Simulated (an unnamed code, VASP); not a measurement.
# Cross-check of SiO2 (Quartz high) between VASP and the unnamed code, part 2 of 2

One calculation is typed for both programs; each brings its own data sets. How far apart do they land? The cell is taken from a series of runs on this material, whose earlier steps may have relaxed, scaled, displaced or heated it; both programs get it as it stands.

VASP 6.6.1 and the unnamed code.

So far: The structure; VASP: G0W0 gap, LDA.

**3. The unnamed code: G0W0 gap, LDA**

Level of this step: the unnamed code beside VASP: G0W0 on Kohn-Sham DFT, plane waves, LDA (unnamed code).

The unnamed code runs on its PAW soft_1 files.

The same cell, functional (in two slightly different forms) and mesh now go to the unnamed code, which takes its cutoff from its data sets.

Input file input.yaml:

```yaml
crystal:
  lattice:
    - [5.013, 0.0, 0.0]
    - [-2.5065, 4.3413853492, 0.0]
    - [0.0, 0.0, 5.47]
  atoms:
    - { symbol: Si, position: [0.5, 0.5, 0.3333333333] }
    - { symbol: Si, position: [0.0, 0.5, 0.6666666667] }
    - { symbol: Si, position: [0.5, 0.0, 0.0] }
    - { symbol: O, position: [0.197, 0.803, 0.8333333333] }
    - { symbol: O, position: [0.394, 0.197, 0.1666666667] }
    - { symbol: O, position: [0.197, 0.394, 0.5] }
    - { symbol: O, position: [0.803, 0.197, 0.8333333333] }
    - { symbol: O, position: [0.606, 0.803, 0.1666666667] }
    - { symbol: O, position: [0.803, 0.606, 0.5] }
kpoints:
  mp_grid: { grid: [6, 6, 4] }
hamiltonian:
  xc: lda
  pseudopotentials: { kind: paw, paw: { folder: soft_1 }, xc_functional: pbe }
scf:
  occupations: { method: fixed }
gw:
  n_empty_bands: 230
  ecut_chi: 90
  qp_bands: [v18, c3]
  screening: { model: contour_deformation }
```

The run is started by

```console
dft run input.yaml --threads 3 --pin off --max-ram 92160MiB --backend cuda --events-out ev --progress --plain --runs-dir out --devices 1 --max-vram 13GiB
```

Numbers of over 12 decimals in the logs are rounded to 6 here.

Log:

```text
GPUs: using 1 of 1 available (devices: 1).
Engine: dft, x86_64-unknown-linux-gnu
Pseudopotentials: kind: paw
Pseudopotential: Si, paw, valence charge 4, recommended cutoff 420 eV (normal), soft_1/Si.paw
Pseudopotential: O, paw, valence charge 6, recommended cutoff 420 eV (normal), soft_1/O.paw
Functional definition: SPW92
  exchange = slater_x
  correlation = pw_c
device memory: the entry about to start is reckoned to put 1.3 GiB on a device that reports 57.4 GiB free (of which the cap on the GPU budget leaves the run 13.0 GiB)
GPU FFT provider: cuFFT
GPU libraries: cuBLAS 13.8.2, cuFFT 12.4.0, cuSOLVER 12.3.4
Crystal: 9 atoms, lattice volume = 119.046 Å³
Basis set: ecut = 420 eV, 2317 PW (Γ)
Bands: 33, of which v1, the nominal top of the filled ones, is band 24 counted from 1 (23 counted from 0)
Symmetry: 12 space group operations
Space group: P6222 (ITA 180), of the structure as read, at distance tolerance 4.9e-5 Å
k-points: 21 of 144 (time reversal used)
Non-local potential: Si, projectors of the file, l = 0: 2, l = 1: 2, l = 2: 1
Non-local potential: O, projectors of the file, l = 0: 2, l = 1: 2, l = 2: 1
PAW form: soft (Blöchl's): semilocal exchange-correlation on the pseudo side does not see the compensation charge
PAW frozen core: Si, regenerated for the run's functional, and the local potential with it (the file was generated under x = pbe(κ = 0.804, μ = 0.219515), c = pbe(β = 0.066725))
PAW frozen core: O, regenerated for the run's functional, and the local potential with it (the file was generated under x = pbe(κ = 0.804, μ = 0.219515), c = pbe(β = 0.066725))
PAW one-centre angular grid: Si, 110 points (default); XC on 64 Gauss nodes
PAW one-centre angular grid: O, 110 points (default); XC on 64 Gauss nodes
Initial density: superposition of atomic densities (chi_scale 0.1, normalization cell, long waves kept (reshape's long-wave potential 0.03 eV rms))
Initial wavefunctions: pseudopotential atomic-orbital guess
GPU buffer pool allocated for 51840 grid points (all kernels)
GPU transforms: local potential and band sums: pruned to the plane-wave sphere, on 36×36×40
Functional: x = slater, c = lda
SCF iter   1: F=—  HF=-5172.592655 eV  |F-HF|=—  |Δ(HF+E_count)|=         —  Δρ=1.21e-1  dr2=1.59e1  ethr=3.10e-3  ⟨swp⟩=5.0  Hψ=3256  notcnv=0  defer=96
preconditioner: auto → Resta (q_TF=auto, 2.345 Å⁻¹)  ε∞=2.8  [insulator: Δε(μ)=6.929 eV  Ē_g=17.678 eV  n_scr=22 (ndim 8)  ℏωp=23.6 eV  f_vac=0.004  ε∞_Penn≈2.8]
SCF iter   2: F=—  HF=-5168.106145 eV  |F-HF|=—  |Δ(HF+E_count)|=    4.49e0  Δρ=4.17e-2  dr2=8.65e-1  ethr=3.10e-3  ⟨swp⟩=3.3  Hψ=1700  notcnv=0  defer=123
SCF iter   3: F=—  HF=-5167.909408 eV  |F-HF|=—  |Δ(HF+E_count)|=   1.97e-1  Δρ=2.02e-2  dr2=2.75e-1  ethr=1.80e-3  ⟨swp⟩=2.0  Hψ=670  notcnv=0  defer=143
SCF iter   4: F=—  HF=-5167.842830 eV  |F-HF|=—  |Δ(HF+E_count)|=   6.66e-2  Δρ=1.69e-3  dr2=2.88e-3  ethr=5.73e-4  ⟨swp⟩=2.8  Hψ=1106  notcnv=0  defer=144
SCF iter   5: F=—  HF=-5167.843895 eV  |F-HF|=—  |Δ(HF+E_count)|=   1.06e-3  Δρ=6.00e-4  dr2=3.51e-4  ethr=5.99e-6  ⟨swp⟩=2.2  Hψ=1389  notcnv=0  defer=139
SCF iter   6: F=—  HF=-5167.843888 eV  |F-HF|=—  |Δ(HF+E_count)|=   7.29e-6  Δρ=8.90e-5  dr2=1.05e-5  ethr=7.31e-7  ⟨swp⟩=2.0  Hψ=1098  notcnv=0  defer=133
SCF iter   7: F=—  HF=-5167.843890 eV  |F-HF|=—  |Δ(HF+E_count)|=   1.83e-6  Δρ=1.32e-5  dr2=1.63e-7  ethr=2.19e-8  ⟨swp⟩=2.8  Hψ=1317  notcnv=0  defer=72
SCF iter   8: F=-5167.843890 eV  HF=-5167.843890 eV  |F-HF|=7.61e-10  |Δ(HF+E_count)|=   7.32e-8  Δρ=2.50e-6  dr2=6.79e-9  ethr=2.08e-10  ⟨swp⟩=13.7  Hψ=3480  notcnv=0
SCF 1 converged in 8 iterations: F = -5167.843890 eV  dr2 = 6.79e-9
  greatest PAW one-centre occupation: 0.856 electrons in one spin orbital (limit 2), on the O atom at site 8 (counted from 0), in its partial waves of l = 0
device memory: the entry about to start is reckoned to put 1.3 GiB (of the 1.5 GiB reckoned in all, the device holds 0.1 GiB already) on a device that reports 55.5 GiB free (of which the cap on the GPU budget leaves the run 12.9 GiB)
NSCF: frozen V_eff on 21 k-points, pencils in batches of 32, up to order 132
the band table was solved once the SCF had ended and its energy, with any forces and stress, was formed, with the checks that follow a solve (3088 applications of the Hamiltonian). They found nothing against the state; the energy, forces and stress were not computed again (output.eigenvalues in the input reference)
device memory: the entry about to start is reckoned to put 4.8 GiB on a device that reports 54.6 GiB free (of which the cap on the GPU budget leaves the run 13.0 GiB)
NSCF: frozen V_eff on 21 k-points
G₀W₀ screening: q 1/21
[... further progress lines ...]
SCF converged after 8 iterations
Free energy (F): -5167.843890 eV
Harris-Foulkes:  -5167.843890 eV  (|F-HF|=7.61e-10)
Internal energy: -5167.843890 eV  (E = F + TS)
E sigma→0 (E₀):  -5167.843890 eV
Fermi energy:    1.762958 eV
--- Per-component energies (eV) ---
[...]
15    27     10.6885    -7.4935    -3.8000   -13.2726  0.8516    12.6952    12.6677  root
    16     7     -6.7556   -26.1768     5.2349   -19.0874  0.7633    -8.6655    -8.6102  root
    16     8     -5.6024   -26.3871     5.0035   -19.5701  0.7761    -7.4648    -7.4159  root
    16     9     -4.6649   -26.3575     4.8143   -19.7810  0.7846    -6.4697    -6.4270  root
    16    10     -3.8353   -26.1703     4.6906   -19.7644  0.7903    -5.5889    -5.5506  root
    16    11     -3.1664   -26.0778     4.5748   -19.8245  0.7942    -4.8796    -4.8449  root
    16    12     -2.6757   -26.5831     4.4708   -20.5124  0.7999    -4.3028    -4.2757  root
    16    13     -1.4591   -24.0768     4.5492   -17.7489  0.7909    -3.2774    -3.2378  root
    16    14     -1.3405   -24.3098     4.5824   -17.9592  0.7904    -3.1474    -3.1087  root
    16    15     -0.9721   -24.4905     4.4780   -18.3242  0.7951    -2.6928    -2.6604  root
    16    16     -0.4299   -25.0646     4.5029   -18.9180  0.7958    -2.1028    -2.0736  root
    16    17     -0.3046   -25.1827     4.5122   -19.0334  0.7956    -1.9704    -1.9416  root
    16    18      0.0321   -25.2982     4.4288   -19.2850  0.7982    -1.5779    -1.5523  root
    16    19      0.2258   -25.4784     4.4178   -19.5092  0.7991    -1.3494    -1.3255  root
    16    20      0.5252   -25.6895     4.4001   -19.7664  0.8001    -1.0201    -0.9977  root
    16    21      0.7657   -25.7857     4.3578   -19.9421  0.8018    -0.7409    -0.7202  root
    16    22      1.0123   -26.1703     4.3964   -20.3081  0.8015    -0.4733    -0.4535  root
    16    23      1.3074   -26.3966     4.3709   -20.6059  0.8026    -0.1304    -0.1123  root
    16    24      1.5691   -26.6326     4.3653   -20.8834  0.8031     0.1685     0.1852  root
    16    25      9.3554    -7.7707    -3.5091   -13.0764  0.8551    11.1731    11.1521  root
    16    26     10.3233    -7.7279    -3.7107   -13.3654  0.8518    12.2759    12.2500  root
    16    27     10.8877    -7.3813    -3.8923   -13.3173  0.8497    12.9619    12.9314  root
    17     7     -6.5519   -26.2735     5.1759   -19.2513  0.7661    -8.4508    -8.3981  root
    17     8     -5.6152   -26.3688     5.0058   -19.5487  0.7759    -7.4790    -7.4297  root
[...]
20    20      0.8365   -26.0269     4.3596   -20.2025  0.8023    -0.6480    -0.6282  root
    20    21      0.8472   -26.0293     4.3695   -20.1919  0.8023    -0.6405    -0.6206  root
    20    22      0.9299   -25.9346     4.3888   -20.0615  0.8010    -0.5752    -0.5544  root
    20    23      1.1270   -26.1620     4.3791   -20.3304  0.8018    -0.3448    -0.3254  root
    20    24      1.1270   -26.1620     4.3791   -20.3304  0.8018    -0.3448    -0.3254  root
    20    25     10.2498   -11.1146    -4.3018   -17.7788  0.8412    12.6533    12.6121  root
    20    26     10.5486    -5.9153    -3.5004   -11.1219  0.8585    12.2748    12.2548  root
    20    27     10.5486    -5.9153    -3.5004   -11.1219  0.8585    12.2748    12.2548  root
```

The job ended after 70 s (1 × NVIDIA H100 80GB HBM3 (shared by up to 6 runs) with 3 threads of AMD EPYC 7R13 (Zen 3), shared host; peak memory 1.5 GiB).

**4. Side by side**

Known differences besides the potentials themselves: the two LDA forms differ slightly; fixed occupations in the unnamed code, narrow Gaussian smearing in VASP; the cutoff is 420 eV in the unnamed code and 440 eV in VASP; VASP's log shows a relativistic correction to its local exchange, the unnamed code's none; the unnamed code integrates over frequency by contour deformation, VASP on a grid of NOMEGA points. Total energies have different zeros and are not compared.

The two programs side by side:

| quantity | unnamed code | VASP | difference |
| --- | --- | --- | --- |
| G0W0 gap on the mesh (eV) | 8.15 | 8.14 | +0.01 |
| Kohn-Sham gap under it (eV) | 5.33 | 5.33 | 0.00 |

**5. Results**

| Quantity | Value |
| --- | --- |
| difference in G0W0 gap on the mesh (G0W0 gap, LDA) | 0.013 eV |

**Reading.** The difference in G0W0 gap on the mesh is 0.013 eV (G0W0 gap, LDA). How closely two codes agree says nothing of how well the functional describes the real material.

[Lines on the potential files, build, host, timing and source positions are cut from VASP's logs without a mark.]

[Logs are printed without paths, hosts, clocks, repeated set-up lines and the standing remarks that a program may print on its own settings, such as how far it seeks lower states.]

[Hosts, paths, dates, database ids (printed as entryN), source tags and the programs' standing remarks are cut or masked in the printed files.]
